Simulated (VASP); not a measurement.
# Ir5Ru (P-3m1) in VASP: further runs

The runs below take Ir5Ru through relaxation of cell and atoms, relaxation of shape and atoms at fixed volume, with PBE.

Program: VASP 6.6.1. These are calculated values, not measurements. Logs are shortened: lines on timing, memory, paths and dates and some standing lists are left out, and cuts for length are marked.

**1. The cell of the first run**

Symmetry: P-3m1, No. 164, trigonal system. The conventional cell has a = 2.727 Å, b = 2.727 Å, c = 13.389 Å, α = 90.00°, β = 90.00°, γ = 120.00°. Within 3.6 Å of Ru (site symmetry -3m) lie 6 Ir at 2.70 Å and 6 Ru at 2.73 Å. Ir (site symmetry 3m) has 12 Ir at 2.73 to 2.76 Å within 3.6 Å. Ir (site symmetry 3m) has 3 Ru at 2.70 Å and 9 Ir at 2.73 to 2.76 Å within 3.6 Å. Ir (site symmetry -3m) has 12 Ir at 2.73 Å within 3.6 Å.

**2. Relaxation of cell and atoms, PBE**

INCAR

```
PREC     = Accurate       # precision mode
ENCUT    = 600            # plane-wave cutoff, eV
EDIFF    = 1E-6           # SCF threshold, eV
ISMEAR   = 0              # smearing method
SIGMA    = 0.1            # smearing width, eV
LREAL    = F              # projectors in reciprocal space
LASPH    = T              # aspherical terms in the spheres
NELM     = 60             # most SCF steps
ALGO     = Fast           # electronic algorithm
ISIF     = 3              # what is computed and relaxed
LWAVE    = F              # write WAVECAR
LCHARG   = F              # write CHGCAR
GGA      = PE             # functional
IBRION   = 2              # ionic algorithm
NSW      = 100            # ionic steps
EDIFFG   = -0.01          # ionic threshold
```

KPOINTS

```
regular mesh
0
Gamma
  18 18 4
```

POSCAR

```
Ir5Ru
1.0
    2.7274461000      0.0000000000      0.0000000000
   -1.3637231000      2.3620377000      0.0000000000
    0.0000000000      0.0000000000     13.3892047000
Ru Ir
1 5
Direct
    0.0000000000      0.0000000000      0.5000000000
    0.3333333000      0.6666667000      0.8331110000
    0.6666667000      0.3333333000      0.6638260000
    0.3333333000      0.6666667000      0.3361740000
    0.6666667000      0.3333333000      0.1668890000
    0.0000000000      0.0000000000      0.0000000000
```

Potentials or basis: VASP PAW PBE potentials, release 64 (Ru_pv, Ir).

The run is started by

```sh
$ cat potpaw_PBE.64/Ru_pv/POTCAR potpaw_PBE.64/Ir/POTCAR > POTCAR
$ mpirun -np 1 vasp_std > vasp.out
```

OUTCAR:

```text
PREC = Accurate
   ENCUT = 600
   EDIFF = 1E-6
   ISMEAR = 0
   LREAL = F
   LASPH = T
   NELM = 60
   ISIF = 3
   GGA = PE
   IBRION = 2
   NSW = 100
   EDIFFG = -0.01

 ion  position               nearest neighbor table
   1  0.000  0.000  0.500-   3 2.70   4 2.70   3 2.70   4 2.70   3 2.70   4 2.70
   2  0.333  0.667  0.833-   6 2.73   6 2.73   6 2.73   3 2.76   3 2.76   3 2.76
   3  0.667  0.333  0.664-   1 2.70   1 2.70   1 2.70   2 2.76   2 2.76   2 2.76
   4  0.333  0.667  0.336-   1 2.70   1 2.70   1 2.70   5 2.76   5 2.76   5 2.76
   5  0.667  0.333  0.167-   6 2.73   6 2.73   6 2.73   4 2.76   4 2.76   4 2.76
   6  0.000  0.000  0.000-   2 2.73   5 2.73   5 2.73   2 2.73   5 2.73   2 2.73

  LATTYP: Found a hexagonal cell.
 ALAT       =     2.7274461000
 C/A-ratio  =     4.9090629875

  Lattice vectors:

 A1 = (   2.7274461000,   0.0000000000,   0.0000000000)
 A2 = (  -1.3637231000,   2.3620377000,   0.0000000000)
 A3 = (   0.0000000000,   0.0000000000,  13.3892047000)

Analysis of symmetry for initial positions (statically):
=====================================================================
 Subroutine PRICEL returns:
 Original cell was already a primitive cell.

 Routine SETGRP: Setting up the symmetry group for a
 hexagonal supercell.

 Subroutine GETGRP returns: Found 12 space group operations
 (whereof 12 operations were pure point group operations)
 out of a pool of 24 trial point group operations.

The static configuration has the point symmetry D_3d.

Analysis of symmetry for dynamics (positions and initial velocities):
=====================================================================
 Subroutine PRICEL returns:
 Original cell was already a primitive cell.

 Routine SETGRP: Setting up the symmetry group for a
 hexagonal supercell.

 Subroutine GETGRP returns: Found 12 space group operations
 (whereof 12 operations were pure point group operations)
 out of a pool of 24 trial point group operations.

The dynamic configuration has the point symmetry D_3d.

 Subroutine INISYM returns: Found 12 space group operations
 (whereof 12 operations are pure point group operations),
 and found     1 'primitive' translations

----------------------------------------------------------------------------------------

                                     Primitive cell

  volume of cell :      86.2577
[... 105 lines left out ...]
   POTIM  = 0.5000    time-step for ionic-motion
   TEBEG  =    0.0;   TEEND  =   0.0 temperature during run
   PSTRESS=    0.0 pullay stress
   NELECT =      59.0000    total number of electrons
   NUPDOWN=      -1.0000    fix difference up-down
   EMIN   =  10.00;   EMAX   =-10.00  energy-range for DOS
   EFERMI =   0.00;   METHOD = LEGACY
   ISMEAR =     0;   SIGMA  =   0.10  broadening in eV -4-tet -1-fermi 0-gaus
   EFERMI_NEDOS =   21; number of points for ismear=-14 and -15
   IALGO  =     68    algorithm
   IMIX   =      4    mixing-type and parameters
     AMIX     =   0.40;   BMIX     =  1.00
     AMIX_MAG =   1.60;   BMIX_MAG =  1.00
  volume/ion in A,a.u.               =      14.38        97.02
  Fermi-wavevector in a.u.,A,eV,Ry     =   1.442424  2.725786 28.308100  2.080587
  Thomas-Fermi vector in A             =   2.560946
   LORBIT       =      0    0 simple, 1 ext, 2 COOP (PROOUT), +10 PAW based schemes
   GGA     = PE    functional components
   LHFCALC =     F    Hartree Fock is set to
   AEXX    =    0.0000 exact exchange contribution
   IVDW    =     0    specifies the selected vdW correction
   LEPSILON=     F    determine dielectric tensor
   LRPA    =     F    only Hartree local field effects (RPA)
 conjugate gradient relaxation of ions
 non-spin polarized calculation
 RMM-DIIS sequential band-by-band and
 Gauss-broadening in eV      SIGMA  =   0.10
  energy-cutoff  :      600.00
  volume of cell :       86.26
 maximum number of plane-waves:      2969
 NGX is ok and might be reduce to    24
   NGX = 11   NGY = 11   NGZ = 53

--------------------------------------- Ionic step        1  -------------------------------------------

 number of electron      58.9999999 magnetization

 Free energy of the ion-electron system (eV)
  ---------------------------------------------------
  ext. energy  EPLUGINS =         0.00000000
  ---------------------------------------------------
  free energy    TOTEN  =       -53.56060897 eV

  energy without entropy =      -53.53524638  energy(sigma->0) =      -53.54792768

------------------------ aborting loop because EDIFF is reached ----------------------------------------

  FORCE on cell =-STRESS in cart. coord.  units (eV):
  Direction    XX          YY          ZZ          XY          YZ          ZX
  --------------------------------------------------------------------------------------
  -------------------------------------------------------------------------------------
  Total        0.2589602      0.2589602      0.2531151     -0.0000000      0.0000000     -0.0000000
  in kB        4.8100086      4.8100090      4.7014392     -0.0000001      0.0000000     -0.0000000
  external PRESSURE =       4.7738189 kB  Pullay stress =       0.0000000 kB
[... 147 lines left out ...]
--------------------------------------- Ionic step        5  -------------------------------------------

 number of electron      58.9999999 magnetization

 Free energy of the ion-electron system (eV)
  ---------------------------------------------------
  ext. energy  EPLUGINS =         0.00000000
  ---------------------------------------------------
  free energy    TOTEN  =       -53.56197888 eV

  energy without entropy =      -53.53662131  energy(sigma->0) =      -53.54930010

 E-fermi :  10.3500     XC(G=0): -13.8647

 val. band max:       10.3498575637   @ k =   0.4444   0.1111   0.2500
 cond. band min:      10.3522154729   @ k =   0.2778   0.1111   0.0000
 fundamental gap:      0.0023579092
 Fermi energy:        10.3500116935

 k-point     1 :       0.0000    0.0000    0.0000
  band No.  band energies     occupation
      1     -32.8004      2.00000
      2     -32.3370      2.00000
      3     -32.3370      2.00000
      4      -0.2776      2.00000
      5       0.7191      2.00000
      6       1.2511      2.00000
[... 901 lines left out ...]
     34      12.5072      0.00000
     35      13.1367      0.00000

 [... further k-points ...]

------------------------ aborting loop because EDIFF is reached ----------------------------------------

  FORCE on cell =-STRESS in cart. coord.  units (eV):
  Direction    XX          YY          ZZ          XY          YZ          ZX
  --------------------------------------------------------------------------------------
  -------------------------------------------------------------------------------------
  Total        0.0056426      0.0056426      0.0065432     -0.0000000      0.0000000      0.0000000
  in kB        0.1046623      0.1046623      0.1213671     -0.0000000      0.0000000      0.0000000
  external PRESSURE =       0.1102306 kB  Pullay stress =       0.0000000 kB
[... 21 lines left out ...]
  FREE ENERGIE OF THE ION-ELECTRON SYSTEM (eV)
  ---------------------------------------------------
  free  energy   TOTEN  =       -53.5619788841 eV

  energy  without entropy=      -53.5366213085  energy(sigma->0) =      -53.54930010

 reached required accuracy - stopping structural energy minimisation
```

OSZICAR:

```text
N       E                     dE             d eps       ncg     rms          rms(c)
DAV:   1     0.745707612911E+03    0.74571E+03   -0.30909E+04  9900   0.191E+03
DAV:   2    -0.355389629821E+01   -0.74926E+03   -0.73126E+03  9690   0.567E+02
DAV:   3    -0.534712065222E+02   -0.49917E+02   -0.45714E+02 12661   0.141E+02
[... 85 lines left out ...]
   4 F= -.53561964E+02 E0= -.53549279E+02  d E =-.135516E-02
       N       E                     dE             d eps       ncg     rms          rms(c)
DAV:   1    -0.535619747440E+02   -0.10663E-04   -0.45228E-03  9738   0.285E-01    0.122E-02
RMM:   2    -0.535619785884E+02   -0.38444E-05   -0.41458E-05  9384   0.547E-02    0.160E-02
RMM:   3    -0.535619790140E+02   -0.42567E-06   -0.14844E-05 10025   0.216E-02    0.887E-03
RMM:   4    -0.535619788841E+02    0.12989E-06   -0.35236E-06  6200   0.106E-02
   5 F= -.53561979E+02 E0= -.53549300E+02  d E =-.147543E-04
```

Wall time 67 min (1 thread of Oxide Virtual Turin-like, shared host); peak memory 0.57 GiB.

What came out:

```
Free energy                           : -53.5620 eV
Relaxed volume                        : 14.40 Å³/atom
Relaxed cell                          : a = 2.729 Å, b = 2.729 Å, c = 13.395 Å, α = 90.00°, β = 90.00°, γ = 120.00°
Space group after relaxing (to 0.1 Å) : P-3m1 (No. 164)
Energy gained by relaxing             : 0.2 meV/atom
Ionic steps                           : 5
Pressure after relaxing               : 0.0 GPa
Largest force after relaxing          : 0.004 eV/Å
```

Forces on the atoms (eV/Å):
```
Ru   0.000  0.000  0.000
Ir   0.000  0.000 -0.004
Ir   0.000  0.000 -0.002
Ir   0.000  0.000  0.002
Ir   0.000  0.000  0.004
Ir   0.000  0.000  0.000
```

Step by step:
| step | energy change (eV) | largest force (eV/Å) | pressure (GPa) | volume (Å³) |
| --- | --- | --- | --- | --- |
| 1 | 0.0000 | 0.0172 | 0.48 | 86.26 |
| 2 | 0.0008 | 0.0082 | -1.63 | 86.79 |
| 3 | -0.0014 | 0.0170 | -0.02 | 86.38 |
| 4 | -0.0014 | 0.0171 | -0.01 | 86.38 |
| 5 | -0.0014 | 0.0040 | 0.01 | 86.38 |

Final structure:
```xyz
6
Lattice="2.7288 0.0000 0.0000 -1.3644 2.3632 0.0000 0.0000 0.0000 13.3948" Properties=species:S:1:pos:R:3 pbc="T T T"
Ru    1.3644    2.3632    6.6974
Ir    0.0000    1.5755   11.1595
Ir    1.3644    0.7877    8.8909
Ir    0.0000    1.5755    4.5039
Ir    1.3644    0.7877    2.2353
Ir    1.3644    2.3632   13.3948
```

Levels at points of the mesh, in eV from the Fermi level:
| k point | band 26 | band 27 | band 28 | band 29 | band 30 | band 31 | band 32 | band 33 |
| --- | --- | --- | --- | --- | --- | --- | --- | --- |
| (0.00, 0.00, 0.00) | -2.62 | -1.21 | -1.21 | -1.19 | -1.19 | -0.79 | -0.79 | -0.38 |
| (0.50, 0.00, 0.00) | 0.92 | 0.98 | 0.99 | 1.04 | 1.09 | 1.21 | 1.36 | 1.55 |
| (0.00, 0.00, 0.50) | -1.56 | -1.22 | -1.20 | -1.20 | -0.96 | -0.96 | -0.88 | -0.88 |
| (0.50, 0.00, 0.50) | 0.47 | 0.75 | 0.93 | 1.04 | 1.10 | 1.22 | 1.30 | 1.59 |

Caveat: the highest band isn't always empty, so the run may have too few bands; spin-orbit coupling is left out, which moves the levels of the heavy elements.

**3. Relaxation of shape and atoms at fixed volume, PBE (13.94 Å³/atom)**

This run uses another cell than the first one, of 13.94 Å³/atom.

INCAR

```
  ALGO = Fast
  EDIFF = 1E-6
  EDIFFG = -0.01
  ENCUT = 600
  GGA = PE
  IBRION = 2
  ISIF = 4
  ISMEAR = 0
  LASPH = T
  LCHARG = F
  LREAL = F
  LWAVE = F
  NELM = 100
  NSW = 50
  PREC = Accurate
  SIGMA = 0.1
```

KPOINTS

```
k-points
0
Gamma
  18 18 4
```

POSCAR

```
Ir5Ru
1.0
    2.6998943071      0.0000000286      0.0000000000
   -1.3499471783      2.3381770432      0.0000000000
    0.0000000000      0.0000000000     13.2539509608
Ru Ir
1 5
Direct
    0.0000000000      0.0000000000      0.5000000000
    0.3333333333      0.6666666667      0.8331110000
    0.6666666667      0.3333333333      0.6638260000
    0.3333333333      0.6666666667      0.3361740000
    0.6666666667      0.3333333333      0.1668890000
    0.0000000000      0.0000000000      0.0000000000
```

Potentials or basis: VASP PAW PBE potentials, release 64 (Ru_pv, Ir).

The run is started by

```sh
$ cat potpaw_PBE.64/Ru_pv/POTCAR potpaw_PBE.64/Ir/POTCAR > POTCAR
$ mpirun -np 1 vasp_std > vasp.out
```

OUTCAR:

```text
EDIFF = 1E-6
   EDIFFG = -0.01
   ENCUT = 600
   GGA = PE
   IBRION = 2
   ISIF = 4
   ISMEAR = 0
   LASPH = T
   LREAL = F
   NELM = 100
   NSW = 50
   PREC = Accurate

 ion  position               nearest neighbor table
   1  0.000  0.000  0.500-   3 2.67   4 2.67   3 2.67   4 2.67   3 2.67   4 2.67
   2  0.333  0.667  0.833-   6 2.71   6 2.71   6 2.71   3 2.73   3 2.73   3 2.73
   3  0.667  0.333  0.664-   1 2.67   1 2.67   1 2.67   2 2.73   2 2.73   2 2.73
   4  0.333  0.667  0.336-   1 2.67   1 2.67   1 2.67   5 2.73   5 2.73   5 2.73
   5  0.667  0.333  0.167-   6 2.71   6 2.71   6 2.71   4 2.73   4 2.73   4 2.73
   6  0.000  0.000  0.000-   2 2.71   5 2.71   5 2.71   2 2.71   5 2.71   2 2.71

  LATTYP: Found a hexagonal cell.
 ALAT       =     2.6998943071
 C/A-ratio  =     4.9090628940

  Lattice vectors:

 A1 = (   2.6998943071,   0.0000000286,   0.0000000000)
 A2 = (  -1.3499471783,   2.3381770432,   0.0000000000)
 A3 = (   0.0000000000,   0.0000000000,  13.2539509608)

Analysis of symmetry for initial positions (statically):
=====================================================================
 Subroutine PRICEL returns:
 Original cell was already a primitive cell.

 Routine SETGRP: Setting up the symmetry group for a
[... 186 lines left out ...]
  -------------------------------------------------------------------------------------
  Total        6.2068075      6.2068075      6.1921051      0.0000000      0.0000000     -0.0000000
  in kB      118.8527792    118.8527792    118.5712464      0.0000000      0.0000000     -0.0000000
  external PRESSURE =     118.7589349 kB  Pullay stress =       0.0000000 kB
[... 107 lines left out ...]
--------------------------------------- Ionic step        4  -------------------------------------------

 number of electron      59.0000000 magnetization

 Free energy of the ion-electron system (eV)
  ---------------------------------------------------
  ext. energy  EPLUGINS =         0.00000000
  ---------------------------------------------------
  free energy    TOTEN  =       -53.46468797 eV

  energy without entropy =      -53.44075299  energy(sigma->0) =      -53.45272048

 E-fermi :  10.9055     XC(G=0): -14.0555

 val. band max:       10.9046999502   @ k =   0.2778   0.1111   0.0000
 cond. band min:      10.9101141320   @ k =   0.3889   0.1667   0.0000
 fundamental gap:      0.0054141818
 Fermi energy:        10.9054598652

 k-point     1 :       0.0000    0.0000    0.0000
  band No.  band energies     occupation
      1     -32.3144      2.00000
      2     -31.8033      2.00000
      3     -31.8033      2.00000
      4      -0.0563      2.00000
      5       0.9679      2.00000
      6       1.5192      2.00000
[... 901 lines left out ...]
     34      13.1433      0.00000
     35      13.8183      0.00000

 [... further k-points ...]

------------------------ aborting loop because EDIFF is reached ----------------------------------------

  FORCE on cell =-STRESS in cart. coord.  units (eV):
  Direction    XX          YY          ZZ          XY          YZ          ZX
  --------------------------------------------------------------------------------------
  -------------------------------------------------------------------------------------
  Total        6.1923259      6.1923259      6.2300750      0.0000000      0.0000000     -0.0000000
  in kB      118.5754736    118.5754736    119.2983224      0.0000000      0.0000000     -0.0000000
  external PRESSURE =     118.8164232 kB  Pullay stress =       0.0000000 kB
[... 21 lines left out ...]
  FREE ENERGIE OF THE ION-ELECTRON SYSTEM (eV)
  ---------------------------------------------------
  free  energy   TOTEN  =       -53.4646879738 eV

  energy  without entropy=      -53.4407529878  energy(sigma->0) =      -53.45272048

 reached required accuracy - stopping structural energy minimisation
```

OSZICAR:

```text
N       E                     dE             d eps       ncg     rms          rms(c)
DAV:   1     0.756413211725E+03    0.75641E+03   -0.31001E+04  9900   0.192E+03
DAV:   2    -0.284244866512E+01   -0.75926E+03   -0.74050E+03  9693   0.571E+02
DAV:   3    -0.535142185516E+02   -0.50672E+02   -0.46334E+02 12732   0.143E+02
[... 81 lines left out ...]
DAV:   1    -0.534646893761E+02   -0.10639E-04   -0.47693E-03  9717   0.314E-01    0.197E-02
RMM:   2    -0.534646910562E+02   -0.16801E-05   -0.63843E-05  9710   0.759E-02    0.237E-02
RMM:   3    -0.534646898077E+02    0.12486E-05   -0.22321E-05  9788   0.286E-02    0.112E-02
RMM:   4    -0.534646885044E+02    0.13033E-05   -0.80947E-06  8953   0.163E-02    0.111E-02
RMM:   5    -0.534646879738E+02    0.53064E-06   -0.47128E-06  7121   0.131E-02
   4 F= -.53464688E+02 E0= -.53452720E+02  d E =-.919222E-05
```

It took 56 min on 1 thread of Oxide Virtual Turin-like, shared host; peak memory 0.53 GiB.

What came out:

```yaml
Free_energy: -53.4647 eV
Energy_gained_by_relaxing: 0.4 meV/atom
Ionic_steps: 4
Pressure_after_relaxing: 11.9 GPa
```

Step by step:
```tsv
step	energy change (eV)	largest force (eV/Å)	pressure (GPa)	volume (Å³)
1	0.0000	0.0322	11.88	83.67
2	-0.0022	0.0137	11.87	83.67
3	-0.0022	0.0137	11.87	83.67
4	-0.0022	0.0010	11.88	83.67
```

Final structure:
```
Ru Ir
1.0
     2.70016    0.00000    0.00000
    -1.35008    2.33840    0.00000
     0.00000    0.00000   13.25137
Ru Ir
1 5
Cartesian
  1.3501 2.3384 6.6257
  0.0000 1.5589 11.0380
  1.3501 0.7795 8.7959
  0.0000 1.5589 4.4555
  1.3501 0.7795 2.2133
  1.3501 2.3384 0.0000
```

Caveat: the highest band isn't always empty, so the run may have too few bands; spin-orbit coupling is left out, which moves the levels of the heavy elements.

[end of part 1 of 2]

Checking the settings:

The output of some of the VASP runs behind these results holds a warning:

```
Your highest band is occupied at some k-points! Unless you are
performing a calculation for an insulator or semiconductor, without
unoccupied bands, you have included TOO FEW BANDS!! Please increase
the parameter NBANDS in file INCAR to ensure that the highest band
is unoccupied at all k-points. It is always recommended to include
a few unoccupied bands to accelerate the convergence of
molecular-dynamics runs (even for insulators or semiconductors),
since the presence of unoccupied bands improves wavefunction
prediction and helps to suppress 'band-crossings'.
```

With so few bands the highest one wasn't always empty. A run without an empty band can't tell whether further states should be occupied, and if they should, its results are off.

The runs in the next table were repeated with the change shown and all else as before. The warning no longer appears. No other runs are compared here.

| run | change | quantity | first run | second run |
| --- | --- | --- | --- | --- |
| Ir5Ru, PBE, 18×18×4 mesh, input cell of 13.94 Å³ per atom | NBANDS default → 49 | energy per atom, σ → 0 (eV) | -8.9088 | -8.9088 |
| Ir5Ru, PBE, 18×18×4 mesh, input cell of 14.38 Å³ per atom | NBANDS default → 49 | relaxed volume per atom (Å³) | 14.40 | 14.40 |

The values in the table hardly move, which could only be known by checking.

All runs used VASP 6.6.1, the later ones in a build with local bug fixes. The second runs took 22 min to 52 min each on one core of an Intel Xeon, on a shared host.
